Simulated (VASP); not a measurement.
# MgO (Fm-3m) in VASP: a series of runs

The runs below take MgO through relaxation of cell and atoms, single point, with LDA.

All numbers are computed with VASP 6.6.1; they aren't measurements. Logs are shortened: lines on timing, memory, paths and dates and some standing lists are left out, and cuts for length are marked.

**1. The cell of the first run**

Symmetry: Fm-3m, No. 225, cubic system. Conventional cell: a = 4.159 Å, b = 4.159 Å, c = 4.159 Å, α = 90.00°, β = 90.00°, γ = 90.00°. Mg (site symmetry m-3m) has 6 O at 2.08 Å within 2.8 Å. Within 2.8 Å of O (site symmetry m-3m) lie 6 Mg at 2.08 Å.

**2. Relaxation of cell and atoms, LDA, target pressure 4 GPa, at which the enthalpy is minimised**

INCAR

```
SYSTEM = MgO
ALGO = Normal ; EDIFF = 1E-7
EDIFFG = -0.002 ; ENCUT = 600
GGA = CA ; GGA_COMPAT = .False.
IBRION = 2 ; ISIF = 3
ISMEAR = 0 ; LASPH = .True.
LCHARG = .False. ; LREAL = .False.
LWAVE = .False. ; NELM = 120
NELMIN = 4 ; NSW = 100
PREC = Accurate ; PSTRESS = 40.0
SIGMA = 0.01
```

KPOINTS

```
k-points
0
Gamma
  10 10 10
  0 0 0
```

POSCAR

```
MgO
1.0
    2.0795922154      2.0795922154      0.0000000000
   -2.0795922154      2.0795922154      0.0000000000
    0.0000000000      2.0795922154      2.0795922154
Mg O
1 1
Direct
    0.0000000000      0.0000000000      0.0000000000
    0.5000000000      0.5000000000      0.0000000000
```

Potentials or basis: VASP PAW LDA potentials, release 64 (Mg_sv, O).

On the command line:

```sh
cat potpaw_LDA.64/Mg_sv/POTCAR potpaw_LDA.64/O/POTCAR > POTCAR
mpirun -np 1 vasp_std > vasp.out
```

OUTCAR:

```text
SYSTEM = MgO
   EDIFF = 1E-7
   EDIFFG = -0.002
   ENCUT = 600
   GGA = CA
   IBRION = 2
   ISIF = 3
   ISMEAR = 0
   LASPH = .True.
   LREAL = .False.
   NELM = 120
   NELMIN = 4
   NSW = 100
   PREC = Accurate
   PSTRESS = 40.0

 ion  position               nearest neighbor table
   1  0.000  0.000  0.000-   2 2.08   2 2.08   2 2.08   2 2.08   2 2.08   2 2.08
   2  0.500  0.500  0.000-   1 2.08   1 2.08   1 2.08   1 2.08   1 2.08   1 2.08

  LATTYP: Found a face centered cubic cell.
 ALAT       =     4.1591844308

  Lattice vectors:

 A1 = (   0.0000000000,   2.0795922154,   2.0795922154)
 A2 = (   2.0795922154,   0.0000000000,   2.0795922154)
 A3 = (   2.0795922154,   2.0795922154,   0.0000000000)

Analysis of symmetry for initial positions (statically):
=====================================================================
 Subroutine PRICEL returns:
 Original cell was already a primitive cell.

 Routine SETGRP: Setting up the symmetry group for a
 face centered cubic supercell.

 Subroutine GETGRP returns: Found 48 space group operations
 (whereof 48 operations were pure point group operations)
 out of a pool of 48 trial point group operations.

The static configuration has the point symmetry O_h .

Analysis of symmetry for dynamics (positions and initial velocities):
=====================================================================
 Subroutine PRICEL returns:
 Original cell was already a primitive cell.

 Routine SETGRP: Setting up the symmetry group for a
 face centered cubic supercell.

 Subroutine GETGRP returns: Found 48 space group operations
 (whereof 48 operations were pure point group operations)
 out of a pool of 48 trial point group operations.

The dynamic configuration has the point symmetry O_h .

 Subroutine INISYM returns: Found 48 space group operations
 (whereof 48 operations are pure point group operations),
 and found     1 'primitive' translations

----------------------------------------------------------------------------------------

                                     Primitive cell

  volume of cell :      17.9872

  direct lattice vectors                    reciprocal lattice vectors
     2.079592215  2.079592215  0.000000000     0.240431752  0.240431752 -0.240431752
    -2.079592215  2.079592215  0.000000000    -0.240431752  0.240431752 -0.240431752
     0.000000000  2.079592215  2.079592215     0.000000000  0.000000000  0.480863504

  length of vectors
     2.940987515  2.940987515  2.940987515     0.416440010  0.416440010  0.480863504

  position of ions in fractional coordinates (direct lattice)
     0.000000000  0.000000000  0.000000000
     0.500000000  0.500000000  0.000000000

  ion indices of the primitive-cell ions
   primitive index   ion index
                 1           1
                 2           2

----------------------------------------------------------------------------------------

 KPOINTS: k-points

Automatic generation of k-mesh.
 Grid dimensions read from file:
 generate k-points for:   10   10   10

 Generating k-lattice:

  Cartesian coordinates                     Fractional coordinates (reciprocal lattice)
     0.024043175  0.024043175 -0.024043175     0.100000000  0.000000000  0.000000000
    -0.024043175  0.024043175 -0.024043175     0.000000000  0.100000000  0.000000000
     0.000000000  0.000000000  0.048086350     0.000000000  0.000000000  0.100000000

  Length of vectors
     0.041644001  0.041644001  0.048086350

  Shift w.r.t. Gamma in fractional coordinates (k-lattice)
     0.000000000  0.000000000  0.000000000

 Subroutine IBZKPT returns following result:
 ===========================================

 Found     47 irreducible k-points:

 Following reciprocal coordinates:
            Coordinates               Weight
  0.000000  0.000000  0.000000      1.000000
  0.100000  0.000000  0.000000      8.000000
  0.200000  0.000000  0.000000      8.000000
  0.300000  0.000000  0.000000      8.000000
  0.400000  0.000000  0.000000      8.000000
  0.500000  0.000000  0.000000      4.000000
[... 16 lines left out ...]
  0.300000  0.300000  0.000000     12.000000
  0.400000  0.300000  0.000000     24.000000
 [... further k-points ...]
   k-points           NKPTS =     47   k-points in BZ     NKDIM =     47   number of bands    NBANDS=     12
   number of dos      NEDOS =    301   number of ions     NIONS =      2
   total plane-waves  NPLWV =  13824
   dimension x,y,z NGX =    24 NGY =   24 NGZ =   24
   dimension x,y,z NGXF=    48 NGYF=   48 NGZF=   48
   ions per type =               1   1
   NGX,Y,Z   is equivalent  to a cutoff of  13.57, 13.57, 13.57 a.u.
   NGXF,Y,Z  is equivalent  to a cutoff of  27.13, 27.13, 27.13 a.u.
 SYSTEM =  MgO
   PREC   = accura    normal or accurate (medium, high low for compatibility)
   ISTART =      0    job   : 0-new  1-cont  2-samecut
   ICHARG =      2    charge: 1-file 2-atom 10-const
   ISPIN  =      1    spin polarized calculation?
   LNONCOLLINEAR =      F non collinear calculations
   LSORBIT =      F    spin-orbit coupling
   LASPH  =      T    aspherical Exc in radial PAW
   ENCUT  =  600.0 eV  44.10 Ry    6.64 a.u.   5.87  5.87  5.87*2*pi/ulx,y,z
   NELM   =    120;   NELMIN=  4; NELMDL= -5     # of ELM steps
   EDIFF  = 0.1E-06   stopping-criterion for ELM
   LREAL  =      F    real-space projection
   EDIFFG = -.2E-02   stopping-criterion for IOM
   NSW    =    100    number of steps for IOM
   IBRION =      2    ionic relax: 0-MD 1-quasi-New 2-CG
   NFREE  =      1    steps in history (QN), initial steepest desc. (CG)
   ISIF   =      3    stress and relaxation
   ISYM   =      2    0-nonsym 1-usesym 2-fastsym
   POTIM  = 0.5000    time-step for ionic-motion
   TEBEG  =    0.0;   TEEND  =   0.0 temperature during run
   PSTRESS=   40.0 pullay stress
   NELECT =      16.0000    total number of electrons
   NUPDOWN=      -1.0000    fix difference up-down
   EMIN   =  10.00;   EMAX   =-10.00  energy-range for DOS
   EFERMI =   0.00;   METHOD = LEGACY
   ISMEAR =     0;   SIGMA  =   0.01  broadening in eV -4-tet -1-fermi 0-gaus
   EFERMI_NEDOS =   21; number of points for ismear=-14 and -15
   IALGO  =     38    algorithm
   IMIX   =      4    mixing-type and parameters
     AMIX     =   0.40;   BMIX     =  1.00
     AMIX_MAG =   1.60;   BMIX_MAG =  1.00
  volume/ion in A,a.u.               =       8.99        60.69
  Fermi-wavevector in a.u.,A,eV,Ry     =   1.574442  2.975264 33.727038  2.478867
  Thomas-Fermi vector in A             =   2.675576
   LORBIT       =      0    0 simple, 1 ext, 2 COOP (PROOUT), +10 PAW based schemes
   GGA     = CA    functional components
   LHFCALC =     F    Hartree Fock is set to
   AEXX    =    0.0000 exact exchange contribution
   IVDW    =     0    specifies the selected vdW correction
   LEPSILON=     F    determine dielectric tensor
   LRPA    =     F    only Hartree local field effects (RPA)
 conjugate gradient relaxation of ions
 non-spin polarized calculation
 Gauss-broadening in eV      SIGMA  =   0.01
  energy-cutoff  :      600.00
  volume of cell :       17.99
 maximum number of plane-waves:       620
   NGX = 11   NGY = 11   NGZ = 11

--------------------------------------- Ionic step        1  -------------------------------------------

 number of electron      15.9999982 magnetization

 Free energy of the ion-electron system (eV)
  ---------------------------------------------------
  ext. energy  EPLUGINS =         0.00000000
  ---------------------------------------------------
  free energy    TOTEN  =       -13.24588324 eV

  energy without entropy =      -13.24588324  energy(sigma->0) =      -13.24588324

------------------------ aborting loop because EDIFF is reached ----------------------------------------

  FORCE on cell =-STRESS in cart. coord.  units (eV):
  Direction    XX          YY          ZZ          XY          YZ          ZX
  --------------------------------------------------------------------------------------
  -------------------------------------------------------------------------------------
  Total        0.0435410      0.0435410      0.0435410     -0.0000000      0.0000000     -0.0000000
  in kB        3.8783258      3.8783258      3.8783258     -0.0000000      0.0000000     -0.0000000
  external PRESSURE =     -36.1216742 kB  Pullay stress =      40.0000000 kB
[... 61 lines left out ...]
  enthalpy is  TOTEN    =       -12.7998292923 eV   P V=        0.4360201306

--------------------------------------- Ionic step        3  -------------------------------------------

 number of electron      15.9999981 magnetization

 Free energy of the ion-electron system (eV)
  ---------------------------------------------------
  ext. energy  EPLUGINS =         0.00000000
  ---------------------------------------------------
  free energy    TOTEN  =       -13.24111815 eV

  energy without entropy =      -13.24111815  energy(sigma->0) =      -13.24111815

 E-fermi :   3.2174     XC(G=0): -12.2348

 val. band max:        3.0168801279   @ k =   0.0000   0.0000   0.0000
 cond. band min:       8.2776016523   @ k =   0.0000   0.0000   0.0000
 fundamental gap:      5.2607215244
 Fermi energy:         3.2173918215

 k-point     1 :       0.0000    0.0000    0.0000
  band No.  band energies     occupation
      1     -68.1364      2.00000
      2     -35.5956      2.00000
      3     -35.5956      2.00000
      4     -35.5956      2.00000
      5     -14.2784      2.00000
      6       3.0169      2.00000
      7       3.0169      2.00000
      8       3.0169      2.00000
      9       8.2776      0.00000
     10      18.8530      0.00000
     11      18.8530      0.00000
     12      18.8530      0.00000
[... 331 lines left out ...]
 k-point    24 :       0.4000    0.3000    0.0000
  band No.  band energies     occupation
      1     -68.1201      2.00000
      2     -35.6793      2.00000
      3     -35.6546      2.00000
      4     -35.6202      2.00000
      5     -12.4962      2.00000
      6      -0.7978      2.00000
      7       0.1471      2.00000
      8       1.8765      2.00000
      9      13.3008      0.00000
     10      15.4783      0.00000
     11      16.0185      0.00000
     12      21.2556      0.00000

 [... further k-points ...]

------------------------ aborting loop because EDIFF is reached ----------------------------------------

  FORCE on cell =-STRESS in cart. coord.  units (eV):
  Direction    XX          YY          ZZ          XY          YZ          ZX
  --------------------------------------------------------------------------------------
  -------------------------------------------------------------------------------------
  Total        0.4385362      0.4385362      0.4385362      0.0000000      0.0000000     -0.0000000
  in kB       39.8381724     39.8381724     39.8381724      0.0000000      0.0000000     -0.0000000
  external PRESSURE =      -0.1618276 kB  Pullay stress =      40.0000000 kB
[... 17 lines left out ...]
  FREE ENERGIE OF THE ION-ELECTRON SYSTEM (eV)
  ---------------------------------------------------
  free  energy   TOTEN  =       -13.2411181463 eV

  energy  without entropy=      -13.2411181463  energy(sigma->0) =      -13.24111815

  enthalpy is  TOTEN    =       -12.8008005394 eV   P V=        0.4403176068

 reached required accuracy - stopping structural energy minimisation
```

It took 17 s on 1 thread of Intel Xeon Platinum 8259CL at 2.50GHz (Skylake/Cascade Lake), shared host; peak memory 0.13 GiB.

What came out:

| Item | Value |
| --- | --- |
| Free energy | -13.2411 eV |
| Relaxed volume | 8.82 Å³/atom |
| Relaxed cell | a = 2.922 Å, b = 2.922 Å, c = 2.922 Å, α = 60.00°, β = 60.00°, γ = 90.00° |
| Space group after relaxing (to 0.1 Å) | Fm-3m (No. 225) |
| Energy change on relaxing (the run minimises the enthalpy) | +2.4 meV/atom |
| Ionic steps | 3 |
| Pressure after relaxing | 4.0 GPa |
| Band gap on the k mesh | 5.26 eV |

The path:
```tsv
step	energy change (eV)	largest force (eV/Å)	pressure (GPa)	volume (Å³)
1	0.0000	0.0000	0.39	17.99
2	0.0100	0.0000	5.84	17.46
3	0.0048	0.0000	3.98	17.64
```

Final structure:
```yaml
crystal:
  lattice:
    - [2.06599, 2.06599, 0.00000]
    - [-2.06599, 2.06599, 0.00000]
    - [0.00000, 2.06599, 2.06599]
  atoms:
    - { symbol: Mg, position: [0.00000, 0.00000, 0.00000] }
    - { symbol: O, position: [0.50000, 0.50000, 0.00000] }
```

Levels at points of the mesh, in eV from the valence-band top:
| k point | band 5 | band 6 | band 7 | band 8 | band 9 | band 10 | band 11 | band 12 |
| --- | --- | --- | --- | --- | --- | --- | --- | --- |
| (0.00, 0.00, 0.00) | -17.30 | 0.00 | 0.00 | 0.00 | 5.26 | 15.84 | 15.84 | 15.84 |
| (0.50, 0.00, 0.00) | -15.75 | -4.95 | -0.74 | -0.74 | 8.10 | 13.07 | 16.60 | 16.60 |
| (0.50, 0.50, 0.00) | -15.51 | -4.36 | -1.45 | -1.45 | 8.94 | 10.39 | 13.51 | 19.52 |

Caveat: the cutoff is under 1.25 times the usual one of these potentials, so pressure, stress and relaxed cells hold a basis-set (Pulay) error; the cell is relaxed towards a set pressure, so the run minimises the enthalpy, not the energy. Zero-point motion and thermal expansion aren't in these numbers.

[end of part 1 of 2]

Follow-up:

A setting needs another look in one of the VASP runs behind these results (MgO, LDA, 10×10×10 mesh, Mg_sv). ENCUT = 600 eV leaves little margin over the default cutoff (ENMAX) of the Mg_sv potential. An incomplete basis shows most in the stress, where it acts as a false pressure (Pulay stress), and so also in a relaxed cell. The usual choice for stresses is about 1.3 times the largest ENMAX.

The run was repeated with this line in the INCAR, all else as before:

```
ENCUT = 650
```

|  | first run | second run |
| --- | --- | --- |
| relaxed volume per atom (Å³) | 8.82 | 8.80 |
| relaxed length of the first cell vector (Å) | 2.922 | 2.920 |
| gap on the k mesh (eV) | 5.26 | 5.28 |

Here the values hardly move, which could only be known by checking.

Both runs used VASP 6.6.1, the later one in a build with local bug fixes that don't change this comparison. The second took 12 s on one core of an Intel Xeon 6975P-C, on a shared host.
